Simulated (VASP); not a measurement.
# AlGa2Sb3 (P4/mmm) in VASP: further runs

AlGa2Sb3 is run at these levels: PBE; tasks: single point, relaxation of cell and atoms.

All numbers are computed with VASP 6.6.1; they aren't measurements. Logs are shortened: lines on timing, memory, paths and dates and some standing lists are left out, and cuts for length are marked.

### 1 The cell of the first run

The structure is tetragonal, space group P4/mmm (No. 123). Conventional cell: a = 3.559 Å, b = 3.559 Å, c = 10.777 Å, α = 90.00°, β = 90.00°, γ = 90.00°. Within 4.0 Å of Al (site symmetry 4/mmm) lie 8 Sb at 3.06 Å and 2 Ga at 3.50 Å and 4 Al at 3.56 Å. Within 4.0 Å of Ga (site symmetry 4mm) lie 8 Sb at 3.07 to 3.15 Å and 1 Al at 3.50 Å and 5 Ga at 3.56 to 3.78 Å. Sb (site symmetry 4mm) has 4 Al at 3.06 Å and 4 Ga at 3.07 Å and 6 Sb at 3.47 to 3.65 Å within 4.0 Å. Sb (site symmetry 4/mmm) has 8 Ga at 3.15 Å and 6 Sb at 3.56 to 3.65 Å within 4.1 Å.

The cell was generated, and may not be a known phase.

### 2 Single point, PBE

Input file INCAR:

```
SYSTEM = AlGa2Sb3
ALGO = Normal
EDIFF = 1E-7
ENCUT = 520
GGA = PE
ISIF = 2
ISMEAR = 0
LASPH = .TRUE.
LCHARG = .TRUE.
LELF = .TRUE.
LREAL = .FALSE.
LVHAR = .TRUE.
LWAVE = .FALSE.
NBANDS = 31
NELM = 100
PREC = Accurate
SIGMA = 0.1
```

Input file KPOINTS:

```
k-points
0
G
  6 6 2
  0 0 0
```

Input file POSCAR:

```
AlGa2Sb3
1.0
    3.5594990200      0.0000000000      0.0000000000
    0.0000000000      3.5594990200      0.0000000000
    0.0000000000      0.0000000000     10.7768649100
Al Ga Sb
1 2 3
Direct
    0.5000000000      0.5000000000      0.0000000000
    0.5000000000      0.5000000000      0.3248246900
    0.5000000000      0.5000000000      0.6751753100
    0.0000000000      0.0000000000      0.8390681100
    0.0000000000      0.0000000000      0.1609318900
    0.0000000000      0.0000000000      0.5000000000
```

Potentials or basis: VASP PAW PBE potentials, release 64 (Al, Ga_d, Sb).

On the command line:

```bash
cat potpaw_PBE.64/Al/POTCAR potpaw_PBE.64/Ga_d/POTCAR potpaw_PBE.64/Sb/POTCAR > POTCAR
mpirun -np 1 vasp_std > vasp.out
```

OUTCAR:

```text
SYSTEM = AlGa2Sb3
   EDIFF = 1E-7
   ENCUT = 520
   GGA = PE
   ISIF = 2
   ISMEAR = 0
   LASPH = .TRUE.
   LREAL = .FALSE.
   NELM = 100
   PREC = Accurate

 ion  position               nearest neighbor table
   1  0.500  0.500  0.000-   4 3.06   5 3.06   4 3.06   5 3.06   4 3.06   5 3.06   4 3.06   5 3.06

   2  0.500  0.500  0.325-   5 3.07   5 3.07   5 3.07   5 3.07   6 3.15   6 3.15   6 3.15   6 3.15

   3  0.500  0.500  0.675-   4 3.07   4 3.07   4 3.07   4 3.07   6 3.15   6 3.15   6 3.15   6 3.15

   4  0.000  0.000  0.839-   1 3.06   1 3.06   1 3.06   1 3.06   3 3.07   3 3.07   3 3.07   3 3.07
                             5 3.47   6 3.65
   5  0.000  0.000  0.161-   1 3.06   1 3.06   1 3.06   1 3.06   2 3.07   2 3.07   2 3.07   2 3.07
                             4 3.47   6 3.65
   6  0.000  0.000  0.500-   2 3.15   3 3.15   2 3.15   3 3.15   2 3.15   3 3.15   2 3.15   3 3.15
                             4 3.65   5 3.65

  LATTYP: Found a simple tetragonal cell.
 ALAT       =     3.5594990200
 C/A-ratio  =     3.0276353075

  Lattice vectors:

 A1 = (   3.5594990200,   0.0000000000,   0.0000000000)
 A2 = (   0.0000000000,   3.5594990200,   0.0000000000)
 A3 = (   0.0000000000,   0.0000000000,  10.7768649100)

Analysis of symmetry for initial positions (statically):
=====================================================================
 Subroutine PRICEL returns:
 Original cell was already a primitive cell.

 Routine SETGRP: Setting up the symmetry group for a
 simple tetragonal supercell.

 Subroutine GETGRP returns: Found 16 space group operations
 (whereof 16 operations were pure point group operations)
 out of a pool of 16 trial point group operations.

The static configuration has the point symmetry D_4h.

Analysis of symmetry for dynamics (positions and initial velocities):
=====================================================================
 Subroutine PRICEL returns:
 Original cell was already a primitive cell.

 Routine SETGRP: Setting up the symmetry group for a
 simple tetragonal supercell.

 Subroutine GETGRP returns: Found 16 space group operations
 (whereof 16 operations were pure point group operations)
 out of a pool of 16 trial point group operations.

The dynamic configuration has the point symmetry D_4h.

 Subroutine INISYM returns: Found 16 space group operations
 (whereof 16 operations are pure point group operations),
 and found     1 'primitive' translations

[... 97 lines left out ...]
   EDIFF  = 0.1E-06   stopping-criterion for ELM
   LREAL  =      F    real-space projection
   EDIFFG = 0.1E-05   stopping-criterion for IOM
   NSW    =      0    number of steps for IOM
   IBRION =     -1    ionic relax: 0-MD 1-quasi-New 2-CG
   NFREE  =      0    steps in history (QN), initial steepest desc. (CG)
   ISIF   =      2    stress and relaxation
   ISYM   =      2    0-nonsym 1-usesym 2-fastsym
   POTIM  = 0.5000    time-step for ionic-motion
   TEBEG  =    0.0;   TEEND  =   0.0 temperature during run
   PSTRESS=    0.0 pullay stress
   NELECT =      44.0000    total number of electrons
   NUPDOWN=      -1.0000    fix difference up-down
   EMIN   =  10.00;   EMAX   =-10.00  energy-range for DOS
   EFERMI =   0.00;   METHOD = LEGACY
   ISMEAR =     0;   SIGMA  =   0.10  broadening in eV -4-tet -1-fermi 0-gaus
   EFERMI_NEDOS =   21; number of points for ismear=-14 and -15
   IALGO  =     38    algorithm
   IMIX   =      4    mixing-type and parameters
     AMIX     =   0.40;   BMIX     =  1.00
     AMIX_MAG =   1.60;   BMIX_MAG =  1.00
  volume/ion in A,a.u.               =      22.76       153.57
  Fermi-wavevector in a.u.,A,eV,Ry     =   1.122369  2.120970 17.139424  1.259712
  Thomas-Fermi vector in A             =   2.259029
   LORBIT       =      0    0 simple, 1 ext, 2 COOP (PROOUT), +10 PAW based schemes
   GGA     = PE    functional components
   LHFCALC =     F    Hartree Fock is set to
   AEXX    =    0.0000 exact exchange contribution
   IVDW    =     0    specifies the selected vdW correction
   LEPSILON=     F    determine dielectric tensor
   LRPA    =     F    only Hartree local field effects (RPA)
 non-spin polarized calculation
 Gauss-broadening in eV      SIGMA  =   0.10
  energy-cutoff  :      520.00
  volume of cell :      136.54
 maximum number of plane-waves:      3712
 NGX is ok and might be reduce to    28

 number of electron      44.0000043 magnetization

 Free energy of the ion-electron system (eV)
  ---------------------------------------------------
  ext. energy  EPLUGINS =         0.00000000
  ---------------------------------------------------
  free energy    TOTEN  =       -21.05497758 eV

  energy without entropy =      -21.03214667  energy(sigma->0) =      -21.04356213

 E-fermi :   7.4286     XC(G=0): -10.4033

 val. band max:        7.3826089336   @ k =   0.3333   0.3333   0.5000
 cond. band min:       7.4354069657   @ k =   0.0000   0.0000   0.5000
 fundamental gap:      0.0527980321
 Fermi energy:         7.4286443445

 k-point     1 :       0.0000    0.0000    0.0000
  band No.  band energies     occupation
      1      -7.3455      2.00000
      2      -7.3443      2.00000
      3      -7.3290      2.00000
      4      -7.3130      2.00000
      5      -7.3097      2.00000
      6      -7.3097      2.00000
[... 669 lines left out ...]
     30      10.8220      0.00000
     31      10.8268      0.00000

------------------------ aborting loop because EDIFF is reached ----------------------------------------

  FORCE on cell =-STRESS in cart. coord.  units (eV):
  Direction    XX          YY          ZZ          XY          YZ          ZX
  --------------------------------------------------------------------------------------
  -------------------------------------------------------------------------------------
  Total        0.6735069      0.6735069      0.8372216      0.0000000      0.0000000      0.0000000
  in kB        7.9028262      7.9028262      9.8238289      0.0000000      0.0000000      0.0000000
  external PRESSURE =       8.5431604 kB  Pullay stress =       0.0000000 kB

 VOLUME and BASIS-vectors are now :
 -----------------------------------------------------------------------------
  energy-cutoff  :      520.00
  volume of cell :      136.54
      direct lattice vectors                 reciprocal lattice vectors
     3.559499020  0.000000000  0.000000000     0.280938411  0.000000000  0.000000000
     0.000000000  3.559499020  0.000000000     0.000000000  0.280938411  0.000000000
     0.000000000  0.000000000 10.776864910     0.000000000  0.000000000  0.092791364

 POSITION                                       TOTAL-FORCE (eV/Angst)
 -----------------------------------------------------------------------------------
      1.77975      1.77975      0.00000         0.000000     -0.000000      0.000000
      1.77975      1.77975      3.50059        -0.000000      0.000000      0.166698
      1.77975      1.77975      7.27627         0.000000      0.000000     -0.166698
      0.00000      0.00000      9.04252         0.000000     -0.000000      0.273018
      0.00000      0.00000      1.73434         0.000000     -0.000000     -0.273018
      0.00000      0.00000      5.38843         0.000000     -0.000000      0.000000
 -----------------------------------------------------------------------------------
    total drift:                                0.000000      0.000000      0.000000

  FREE ENERGIE OF THE ION-ELECTRON SYSTEM (eV)
  ---------------------------------------------------
  free  energy   TOTEN  =       -21.0549775763 eV

  energy  without entropy=      -21.0321466741  energy(sigma->0) =      -21.04356213
```

OSZICAR:

```text
N       E                     dE             d eps       ncg     rms          rms(c)
DAV:   1     0.300579226072E+03    0.30058E+03   -0.18615E+04  1289   0.167E+03
DAV:   2     0.149381393179E+02   -0.28564E+03   -0.27452E+03  1379   0.444E+02
DAV:   3    -0.197938909433E+02   -0.34732E+02   -0.33646E+02  1493   0.114E+02
DAV:   4    -0.211000226870E+02   -0.13061E+01   -0.12952E+01  1504   0.231E+01
DAV:   5    -0.211368628281E+02   -0.36840E-01   -0.36819E-01  1653   0.397E+00    0.391E+00
DAV:   6    -0.210755569921E+02    0.61306E-01   -0.17810E-01  1652   0.347E+00    0.219E+00
DAV:   7    -0.210588323151E+02    0.16725E-01   -0.65745E-02  1401   0.123E+00    0.764E-01
DAV:   8    -0.210549000069E+02    0.39323E-02   -0.17960E-02  1485   0.530E-01    0.105E-01
DAV:   9    -0.210549731732E+02   -0.73166E-04   -0.20253E-03  1485   0.288E-01    0.973E-02
DAV:  10    -0.210549785411E+02   -0.53679E-05   -0.10544E-04  1624   0.794E-02    0.529E-02
DAV:  11    -0.210549803170E+02   -0.17759E-05   -0.46245E-05  1611   0.449E-02    0.164E-02
DAV:  12    -0.210549781308E+02    0.21862E-05   -0.31498E-06  1717   0.109E-02    0.239E-03
DAV:  13    -0.210549778734E+02    0.25744E-06   -0.40833E-07  1289   0.317E-03    0.154E-03
DAV:  14    -0.210549775525E+02    0.32087E-06   -0.42090E-08   935   0.101E-03    0.105E-03
DAV:  15    -0.210549775763E+02   -0.23813E-07   -0.12874E-08   872   0.871E-04
   1 F= -.21054978E+02 E0= -.21043562E+02  d E =-.228309E-01
```

stdout:

```text
POSCAR found type information on POSCAR AlGaSb
 POSCAR found :  3 types and       6 ions
 scaLAPACK will be used
 LDA part: xc-table for (Slater+PW92), standard interpolation
 POSCAR, INCAR and KPOINTS ok, starting setup
 FFT: planning ... GRIDC
 FFT: planning ... GRID_SOFT
 FFT: planning ... GRID
 WAVECAR not read
 entering main loop
```

It took 78 s on 1 thread of Intel Xeon 6975P-C (Granite Rapids), shared host; peak memory 0.27 GiB.

What came out:

| Item | Value |
| --- | --- |
| Free energy | -21.0550 eV |
| Pressure | 0.9 GPa |
| Largest force | 0.273 eV/Å |
| Band gap on the k mesh | zero (bands 22 and 23 overlap by 4.01 eV) |

Forces in eV/Å, atoms in the order of the input:
```
Al   0.000  0.000  0.000
Ga   0.000  0.000  0.167
Ga   0.000  0.000 -0.167
Sb   0.000  0.000  0.273
Sb   0.000  0.000 -0.273
Sb   0.000  0.000  0.000
```

Caveat: spin-orbit coupling is left out, which moves the levels of the heavy elements.

### 3 Single point, PBE

This run uses another cell than the first one, of 23.55 Å³/atom.

Input file INCAR:

```
PREC = Accurate
ENCUT = 520
EDIFF = 1E-6
ISMEAR = 0
SIGMA = 0.1
LREAL = False
LASPH = True
NELM = 80
ALGO = Normal
ISIF = 2
LWAVE = False
LCHARG = False
GGA = PE
NBANDS = 31
```

Input file KPOINTS:

```
Automatic mesh
0
Gamma
  10 10 4
```

Input file POSCAR:

```
AlGa2Sb3
1.0
    3.5230300024      0.0000000000      0.0000000000
    0.0000000000      3.5230300024      0.0000000000
    0.0000000000      0.0000000000     11.3828053913
Al Ga Sb
1 2 3
Direct
    0.5000000000      0.5000000000      0.0000000000
    0.5000000000      0.5000000000      0.3324789305
    0.5000000000      0.5000000000      0.6675210695
    0.0000000000      0.0000000000      0.8499226118
    0.0000000000      0.0000000000      0.1500773882
    0.0000000000      0.0000000000      0.5000000000
```

Potentials or basis: VASP PAW PBE potentials, release 64 (Al, Ga_d, Sb).

On the command line:

```bash
cat potpaw_PBE.64/Al/POTCAR potpaw_PBE.64/Ga_d/POTCAR potpaw_PBE.64/Sb/POTCAR > POTCAR
mpirun -np 1 vasp_std > vasp.out
```

It took 2.8 min on 1 thread of Intel Xeon 6975P-C (Granite Rapids), shared host; peak memory 0.41 GiB.

Results (log left out):

```
Free energy            : -21.0948 eV
Pressure               : 0.0 GPa
Largest force          : 0.006 eV/Å
Band gap on the k mesh : zero (bands 22 and 23 overlap by 4.08 eV)
```

Forces in eV/Å, atoms in the order of the input:
```
Al   0.000  0.000  0.000
Ga   0.000  0.000 -0.001
Ga   0.000  0.000  0.001
Sb   0.000  0.000 -0.006
Sb   0.000  0.000  0.006
Sb   0.000  0.000  0.000
```

Levels at points of the mesh, in eV from the Fermi level:
| k point | band 19 | band 20 | band 21 | band 22 | band 23 | band 24 | band 25 | band 26 |
| --- | --- | --- | --- | --- | --- | --- | --- | --- |
| (0.00, 0.00, 0.00) | -0.22 | 0.87 | 0.87 | 1.14 | 1.14 | 1.66 | 1.69 | 3.50 |
| (0.50, 0.00, 0.00) | -3.31 | -2.49 | 0.91 | 1.81 | 2.24 | 2.28 | 2.72 | 2.85 |
| (0.50, 0.50, 0.00) | -3.66 | -3.36 | -3.36 | -2.96 | -1.71 | -0.87 | 0.41 | 0.41 |
| (0.00, 0.00, 0.50) | 0.28 | 0.41 | 0.41 | 0.50 | 1.69 | 1.69 | 2.85 | 3.22 |
| (0.50, 0.00, 0.50) | -1.60 | -1.18 | -0.76 | 0.15 | 1.83 | 2.55 | 3.08 | 4.09 |
| (0.50, 0.50, 0.50) | -3.99 | -2.74 | -2.74 | -2.63 | -2.20 | -0.67 | -0.67 | -0.49 |

Caveat: spin-orbit coupling is left out, which moves the levels of the heavy elements.

### 4 Relaxation of cell and atoms, PBE

Input file INCAR:

```
SYSTEM = AlGa2Sb3
ALGO     = Normal         ! electronic algorithm
EDIFF    = 1E-7           ! SCF threshold, eV
EDIFFG   = -0.01          ! ionic threshold
ENCUT    = 600            ! plane-wave cutoff, eV
GGA      = PE             ! functional
IBRION   = 2              ! ionic algorithm
ISIF     = 3              ! what is computed and relaxed
ISMEAR   = 0              ! smearing method
LASPH    = .True.         ! aspherical terms in the spheres
LCHARG   = .False.        ! write CHGCAR
LREAL    = .False.        ! projectors in reciprocal space
LWAVE    = .False.        ! write WAVECAR
NELM     = 80             ! most SCF steps
NSW      = 100            ! ionic steps
PREC     = Accurate       ! precision mode
SIGMA    = 0.1            ! smearing width, eV
```

Input file KPOINTS:

```
k-points
0
Gamma
  10 10 4
  0 0 0
```

Input file POSCAR:

```
AlGa2Sb3
1.0
    3.5594990200      0.0000000000      0.0000000000
    0.0000000000      3.5594990200      0.0000000000
    0.0000000000      0.0000000000     10.7768649100
Al Ga Sb
1 2 3
Direct
    0.5000000000      0.5000000000      0.0000000000
    0.5000000000      0.5000000000      0.3248246900
    0.5000000000      0.5000000000      0.6751753100
    0.0000000000      0.0000000000      0.8390681100
    0.0000000000      0.0000000000      0.1609318900
    0.0000000000      0.0000000000      0.5000000000
```

On the command line:

```bash
cat potpaw_PBE.64/Al/POTCAR potpaw_PBE.64/Ga_d/POTCAR potpaw_PBE.64/Sb/POTCAR > POTCAR
mpirun -np 1 vasp_std > vasp.out
```

Wall time 51 min (1 thread of Intel Xeon 6975P-C (Granite Rapids), shared host); peak memory 0.48 GiB.

Results (log left out):

```
Free energy                           : -21.0948 eV
Relaxed volume                        : 23.44 Å³/atom
Relaxed cell                          : a = 3.482 Å, b = 3.482 Å, c = 11.601 Å, α = 90.00°, β = 90.00°, γ = 90.00°
Space group after relaxing (to 0.1 Å) : P4/mmm (No. 123)
Energy gained by relaxing             : 13.5 meV/atom
Ionic steps                           : 27
Pressure after relaxing               : 0.0 GPa
Largest force after relaxing          : 0.009 eV/Å
```

Forces in eV/Å, atoms in the order of the input:
```
Al   0.000  0.000  0.000
Ga   0.000  0.000  0.009
Ga   0.000  0.000 -0.009
Sb   0.000  0.000 -0.003
Sb   0.000  0.000  0.003
Sb   0.000  0.000  0.000
```

The path:
| step | energy change (eV) | largest force (eV/Å) | pressure (GPa) | volume (Å³) |
| --- | --- | --- | --- | --- |
| 1 | 0.0000 | 0.1988 | 1.28 | 136.54 |
| 2 | -0.0252 | 0.1811 | -0.13 | 140.18 |
| 3 | -0.0262 | 0.1847 | -0.47 | 141.10 |
| 4 | -0.0380 | 0.1685 | -0.35 | 140.85 |
| 5 | -0.0657 | 0.1150 | 0.07 | 140.04 |
| 6 | -0.0503 | 0.2108 | 1.44 | 138.23 |
| 7 | -0.0758 | 0.0156 | 0.50 | 139.41 |
| 8 | -0.0765 | 0.0289 | -0.44 | 142.26 |
| 9 | -0.0786 | 0.0140 | -0.01 | 140.93 |
| 10 | -0.0787 | 0.0132 | -0.01 | 140.92 |
| 11 | -0.0789 | 0.0178 | 0.00 | 140.91 |
| 12 | -0.0793 | 0.0386 | 0.01 | 140.90 |
| 13 | -0.0792 | 0.0645 | 0.05 | 140.86 |
| 14 | -0.0795 | 0.0510 | 0.02 | 140.88 |
| 15 | -0.0795 | 0.0541 | 0.03 | 140.88 |
| 16 | -0.0795 | 0.0546 | 0.02 | 140.89 |
| 17 | -0.0796 | 0.0556 | 0.01 | 140.91 |
| 18 | -0.0796 | 0.0564 | 0.00 | 140.96 |
| 19 | -0.0796 | 0.0563 | 0.00 | 140.93 |
| 20 | -0.0797 | 0.0546 | -0.01 | 140.94 |
| 21 | -0.0799 | 0.0498 | -0.02 | 140.95 |
| 22 | -0.0803 | 0.0401 | -0.06 | 140.98 |
| 23 | -0.0808 | 0.0205 | -0.14 | 141.04 |
| 24 | -0.0806 | 0.0194 | -0.27 | 141.15 |
| 25 | -0.0809 | 0.0082 | -0.18 | 141.08 |
| 26 | -0.0812 | 0.0086 | -0.12 | 140.87 |
| 27 | -0.0813 | 0.0094 | -0.05 | 140.66 |

Final structure:
```xyz
6
Lattice="3.4820 0.0000 0.0000 0.0000 3.4820 0.0000 0.0000 0.0000 11.6010" Properties=species:S:1:pos:R:3 pbc="T T T"
Al    1.7410    1.7410    0.0000
Ga    1.7410    1.7410    3.8398
Ga    1.7410    1.7410    7.7611
Sb    0.0000    0.0000    9.8092
Sb    0.0000    0.0000    1.7918
Sb    0.0000    0.0000    5.8005
```

Levels at points of the mesh, in eV from the Fermi level:
| k point | band 18 | band 19 | band 20 | band 21 | band 22 | band 23 | band 24 | band 25 | band 26 |
| --- | --- | --- | --- | --- | --- | --- | --- | --- | --- |
| (0.00, 0.00, 0.00) | 0.04 | 0.04 | 1.09 | 1.09 | 1.20 | 1.20 | 1.77 | 2.00 | 3.69 |
| (0.50, 0.00, 0.00) | -3.67 | -3.41 | -2.72 | 0.58 | 1.96 | 2.02 | 2.14 | 2.92 | 3.05 |
| (0.50, 0.50, 0.00) | -3.63 | -3.63 | -3.48 | -3.48 | -2.82 | -1.59 | -0.90 | 0.35 | 0.43 |
| (0.00, 0.00, 0.50) | 0.16 | 0.16 | 0.51 | 0.56 | 0.56 | 1.78 | 1.78 | 3.16 | 3.41 |
| (0.50, 0.00, 0.50) | -4.73 | -1.71 | -1.50 | -0.96 | -0.18 | 2.18 | 2.74 | 3.22 | 3.97 |
| (0.50, 0.50, 0.50) | -4.18 | -3.93 | -2.83 | -2.83 | -2.55 | -2.08 | -0.74 | -0.74 | -0.45 |

Caveat: the highest band isn't always empty, so the run may have too few bands; spin-orbit coupling is left out, which moves the levels of the heavy elements.

### 5 The runs side by side

| task | cell | k mesh | cutoff (eV) | gap on the mesh (eV) | pressure (GPa) | largest force (eV/Å) |
| --- | --- | --- | --- | --- | --- | --- |
| single point | a = 3.559, b = 3.559, c = 10.777 Å, 6 atoms, atomic positions A | 6 × 6 × 2 | 520 | none | 0.9 | 0.27 |
| single point | a = 3.523, b = 3.523, c = 11.383 Å, 6 atoms, atomic positions B | 10 × 10 × 4 | 520 | none | 0.0 | 0.01 |
| relaxation of cell and atoms | relaxed from a = 3.559, b = 3.559, c = 10.777 Å, 6 atoms, atomic positions A | 10 × 10 × 4 | 600 | - | 0.0 | 0.01 |

Alike in all rows: level PBE; potentials or basis VASP PAW PBE potentials, release 64 (Al, Ga_d, Sb); no spin polarisation; smearing gaussian 0.1 eV.

Caveats: spin-orbit coupling is left out, which moves the levels of the heavy elements; the highest band isn't always empty, so the run may have too few bands (at least some runs).

Absolute energies hang on the potentials; compare differences alone.

The gap in the log of VASP goes by the Fermi energy; the results here count the filled bands.

A closer look at the VASP input:

The output of one of the VASP runs behind these results (AlGa2Sb3, PBE, 10×10×4 mesh) holds a warning:

```
Your highest band is occupied at some k-points! Unless you are
performing a calculation for an insulator or semiconductor, without
unoccupied bands, you have included TOO FEW BANDS!! Please increase
the parameter NBANDS in file INCAR to ensure that the highest band
is unoccupied at all k-points. It is always recommended to include
a few unoccupied bands to accelerate the convergence of
molecular-dynamics runs (even for insulators or semiconductors),
since the presence of unoccupied bands improves wavefunction
prediction and helps to suppress 'band-crossings'.
```

With 26 bands the highest one wasn't always empty. A run without an empty band can't tell whether further states should be occupied, and if they should, its results are off.

So the calculation was run again with this line in the INCAR, all else as before:

```
NBANDS = 37
```

The warning no longer appears.

|  | first run | second run |
| --- | --- | --- |
| energy per atom, σ → 0 (eV) | -3.5147 | -3.5150 |
| relaxed volume per atom (Å³) | 23.44 | 23.41 |
| relaxed length of the first cell vector (Å) | 3.482 | 3.482 |
| relaxed length of the third cell vector (Å) | 11.601 | 11.582 |

Here the values hardly move, which could only be known by checking.

Both runs used VASP 6.6.1, the later one in a build with local bug fixes. The second took 36 min on one core of an Intel Xeon 6975P-C, on a shared host.
